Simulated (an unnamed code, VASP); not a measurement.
What G₀W₀@LDA cost for RuAs2

The system is a crystal of composition RuAs2. A run at the G₀W₀@LDA level (6 atoms, 2×2×4 k mesh) finished in 9.6 min in VASP, with 4 MPI ranks on an Intel Xeon Platinum 8488C (Sapphire Rapids).

Cell: 6 atoms, space group Pnnm, edges of 5.428, 6.183 and 2.969 Å, angles of 90°, 16.61 Å³ per atom. Single points, computed with VASP 6.6.1. Settings: no spin polarisation.

Method     Basis                          k mesh  Gap (eV)  Pressure (GPa)  Largest force (eV/Å)  Wall time  Hardware                                                  Notes
LDA        PAW (As, Ru_pv), 500 eV        4×4×8   0.46      −3.3            0.230                 76 s       1 MPI rank, Intel Xeon                                    also forces, stress and fields on a grid
r²SCAN     PAW (As, Ru_pv), 550 eV        6×6×10  0.72      2.5             0.024                 9.6 min    1 MPI rank, Intel Xeon                                    also forces and stress
G₀W₀@LDA   PAW (As_GW, Ru_sv_GW), 500 eV  2×2×4   1.00      –               –                     9.6 min    4 MPI ranks, Intel Xeon Platinum 8488C (Sapphire Rapids)  323 bands; screening to 120 eV; PRECFOCK = Fast
evGW₀@LDA  PAW (As_GW, Ru_sv_GW), 500 eV  2×2×4   1.06      –               –                     22 min     4 MPI ranks, Intel Xeon Platinum 8559C (Emerald Rapids)   323 bands; screening to 120 eV; 4 iterations; PRECFOCK = Fast

No ratio to LDA is drawn for r²SCAN, G₀W₀@LDA or evGW₀@LDA, since the runs differ in hardware or settings. The 1.00 eV of G₀W₀@LDA is a quasiparticle gap; its starting point has 0.44 eV. The time of r²SCAN includes a first step with PBE, which took 2.9 min. Of the 22 min for evGW₀@LDA, the GW step itself took 20 min.

The cell is the same as above. Single points with forces and stress, run with the unnamed code. Settings: a 4×4×6 k mesh; no spin polarisation.

Method  Basis        Gap (eV)  Pressure (GPa)  Largest force (eV/Å)  Hardware                                            Notes
PBE     PAW, 420 eV  0.59      5.4             0.165                 1 thread, Arm Neoverse V1
r²SCAN  PAW, 500 eV  0.76      2.4             0.028                 1 thread, Arm Neoverse V2
PBE0    PAW, 420 eV  1.86      −1.0            0.087                 1 × NVIDIA H100 + 2 threads, AMD EPYC 7R13 (Zen 3)  also bands on a path and fields on a grid

No ratio to PBE is drawn for r²SCAN or PBE0, since the runs differ in hardware and settings. From PBE to PBE0 the gap goes from 0.59 to 1.86 eV.

The starting cell is the same as above. Relaxations of cell and atoms, computed with VASP 6.6.1. Settings: plane waves to 600 eV with PAW (As, Ru_pv); a 6×6×10 k mesh; no spin polarisation.

Method      Relaxed volume (Å³/atom)  Gap (eV)  Wall time  Hardware
PBE-D3(BJ)  16.64                     0.55      3.6 min    2 MPI ranks, Intel Xeon 6975P-C (Granite Rapids)
r²SCAN      16.87                     0.71      38 min     2 MPI ranks, Intel Xeon Platinum 8259CL (Cascade Lake)

No ratio is drawn from the two times, since the runs differ in hardware. The cell relaxes to 16.87 Å³ per atom with r²SCAN, against 16.64 with PBE-D3(BJ). A busy host probably lengthened the run of PBE-D3(BJ).

Each step of the G₀W₀@LDA run was launched with:
    mpirun -np 4 vasp_std > vasp.out

Times are wall-clock times, each measured once on a shared host, where other jobs can slow it. The unnamed code was a development build of December 2026. Gaps are read on the k mesh, which can miss the band edges. Results belong to these settings; their convergence is not shown here.

A second look at the settings:

The output of one of the VASP runs behind these results (As2Ru, GW on LDA, 2×2×4 mesh) holds a warning:

```
Automatic setting of frequency mesh for GW failed. Frequency mesh
properly not suitable for determining QP energies. Consider
increasing number of kpoints.
```

The frequency grid, with NOMEGA = 50 and OMEGAMAX left to VASP, is too coarse for a Kohn–Sham gap of 0.44 eV. The warning speaks of k-points, but it appears when OMEGAMAX/NOMEGA is more than about half the Kohn–Sham gap, and a denser frequency grid ends it on the same k mesh.

So the calculation was run again with these lines in the INCAR, all else as before:

```
NOMEGA = 160
OMEGAMAX = 30
```

The warning no longer appears. A third run, with NOMEGA = 256, tests whether that is enough.

|  | first run | second run | third run |
| --- | --- | --- | --- |
| quasiparticle gap (eV) | 1.00 | 0.85 | 0.84 |
| least direct quasiparticle gap (eV) | 1.65 | 1.49 | 1.49 |

The coarse grid made the gap 0.15 eV wider than the second run's. Refining further moves it by only 0.01 eV, so about 0.84 eV is the value to keep from these settings. The k mesh, the bands and the response cutoff are unchanged, so this says nothing about their convergence.

All runs used VASP 6.6.1, the later ones in a build with local bug fixes that don't change this comparison. The second took 27 min on one core of an Intel Xeon 6975P-C, on a shared host.

One of the unnamed-code runs was launched with `dft run input.yaml --threads 1 --pin off --max-ram 2560MiB --backend cpu --events-out ev --progress --plain --runs-dir out`.
